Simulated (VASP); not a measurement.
Crystal: GaN.

```
Ga N
1.0
     0.00000    2.25350    2.25350
     2.25350    0.00000    2.25350
     2.25350    2.25350    0.00000
Ga N
1 1
Direct
  0.00000 0.00000 0.00000
  0.25000 0.25000 0.25000
```

Base run:

- Program: VASP 6.6.1
- Functional: r2SCAN
- Potentials or basis: VASP PAW PBE potentials, release 64 (Ga_d, N)
- Cutoff: 520 eV
- k mesh: 10 × 10 × 10
- Occupations: gaussian, width 0.01 eV
- Spin: no spin polarisation

Its results: band gap on the k mesh 2.12 eV; electronic dielectric tensor (diagonal) 5.46.

The run is repeated on the same cell with these changes: functional from r2SCAN to LDA; potentials or basis from VASP PAW PBE potentials, release 64 (Ga_d, N) to VASP PAW LDA potentials, release 64 (Ga_d, N). What comes out?

Band gap on the k mesh 1.75 eV; electronic dielectric tensor (diagonal) 5.99.

Run times: of two timed runs behind this (inputs of 2 atoms), the shorter took 78 s of wall time and the longer 50 min, on one MPI rank of Intel Xeon 6975P-C (Granite Rapids) or Intel Xeon 8259CL. The hosts were shared with other jobs.

Checking the settings:

There is a warning in the output of one of the VASP runs behind these results (GaN, r2SCAN, 10×10×10 mesh):

```
One or more components of EFIELD_PEAD are too large for comfort. In
all probability, you are too near to the onset of Zener tunneling.
Possible SOLUTIONS:
) Choose a smaller electric field.
) Use a less dense grid of k-points.
```

The finite field is too strong for this gap and k mesh. Near the onset of Zener tunnelling the polarised state is no longer stable, and the response needn't be linear. A weaker field also needs a tight EDIFF, as the signal shrinks with it.

The run was repeated with this line in the INCAR, and nothing else changed:

```
EFIELD_PEAD = 0.002 0.002 0.002
```

The warning no longer appears.

|  | first run | second run |
| --- | --- | --- |
| electronic dielectric constant, mean of the diagonal | 5.46 | 5.41 |
| largest Born charge in size, mean of the diagonal (e) | 2.67 | 2.73 |

With the change the largest Born charge rises by 0.06 e. The weaker field's signal is nearer the noise of the electronic convergence, so the difference is a guide to the uncertainty rather than a correction.

Both runs used VASP 6.6.1, the later one in a build with local bug fixes that don't change this comparison. The second took 25 min on one core of an Intel Xeon Platinum 8375C, on a shared host.

The runs were started with:

```sh
mpirun -np 1 vasp_std > vasp.out
```
